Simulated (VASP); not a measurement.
Set up this calculation in VASP 6.6.1, as the native input.

| Property | Result |
| --- | --- |
| Task | relaxation of cell and atoms |
| Functional | PBEsol |
| Potentials or basis | VASP PAW PBE potentials, recommended |
| Cutoff | 600 eV |
| k mesh | 3 × 3 × 7 |
| Occupations | fermi-dirac, width 0.05 eV |
| Spin | no spin polarisation |
| Potential folders | Be Be, Al Al |

The structure of Be2Al5 lies in POSCAR:

```
Be2Al5
1.0
    6.4105600000      0.0000000000      0.0000000000
    0.0000000000      6.4105600000      0.0000000000
    0.0000000000      0.0000000000      2.6880600000
Be Al
2 5
Direct
    0.5000000000      0.0000000000      0.0000000000
    0.0000000000      0.5000000000      0.0000000000
    0.7906600000      0.7906600000      0.5000000000
    0.2093400000      0.2093400000      0.5000000000
    0.2093400000      0.7906600000      0.5000000000
    0.7906600000      0.2093400000      0.5000000000
    0.5000000000      0.5000000000      0.5000000000
```

One way to write it, as run:

INCAR

```
ALGO = Normal
EDIFF = 1E-6
EDIFFG = -0.02
ENCUT = 600
GGA = PS
IBRION = 2
ISIF = 3
ISMEAR = -1
LASPH = T
LCHARG = F
LREAL = F
LWAVE = F
NELM = 80
NSW = 60
PREC = Accurate
SIGMA = 0.05
```

KPOINTS

```
k-points
0
Gamma
  3 3 7
```

Potentials or basis: VASP PAW PBE potentials, recommended.

Launch:

```sh
$ cat potpaw_PBE.64/Be/POTCAR potpaw_PBE.64/Al/POTCAR > POTCAR
$ mpirun -np 1 vasp_std > vasp.out
```

Results of the run:

- Relaxed volume: 15.55 Å³/atom
- Relaxed cell: a = 6.327 Å, b = 6.327 Å, c = 2.719 Å, α = 90.00°, β = 90.00°, γ = 90.00°
- Space group after relaxing: P4/mmm (No. 123)
- Energy gained by relaxing: 2.5 meV/atom
- Ionic steps: 10
- Pressure after relaxing: 0.0 GPa
- Largest force after relaxing: 0.005 eV/Å

Caveat: the PAW data sets were made with another functional, which shifts forces and pressure a little.

It took 52 s on 1 thread of Intel(R) Xeon(R) 6975P-C (Granite Rapids) (shared host), peak memory 0.25 GiB.

Follow-up:

The output of the VASP run above holds a warning:

```
Your highest band is occupied at some k-points! Unless you are
performing a calculation for an insulator or semiconductor, without
unoccupied bands, you have included TOO FEW BANDS!! Please increase
the parameter NBANDS in file INCAR to ensure that the highest band
is unoccupied at all k-points. It is always recommended to include
a few unoccupied bands to accelerate the convergence of
molecular-dynamics runs (even for insulators or semiconductors),
since the presence of unoccupied bands improves wavefunction
prediction and helps to suppress 'band-crossings'.
```

With 13 bands the highest one wasn't always empty. A run without an empty band can't tell whether further states should be occupied, and if they should, its results are off.

The run was repeated with this line in the INCAR, all else as before:

```
NBANDS = 19
```

The warning no longer appears.

|  | first run | second run |
| --- | --- | --- |
| relaxed volume per atom (Å³) | 15.55 | 15.55 |
| relaxed length of the first cell vector (Å) | 6.327 | 6.327 |
| relaxed length of the third cell vector (Å) | 2.719 | 2.719 |

Here the values hardly move, which could only be known by checking.

Both runs used VASP 6.6.1, the later one in a build with local bug fixes. The second took 77 s on one core of an Intel Xeon 6975P-C, on a shared host.
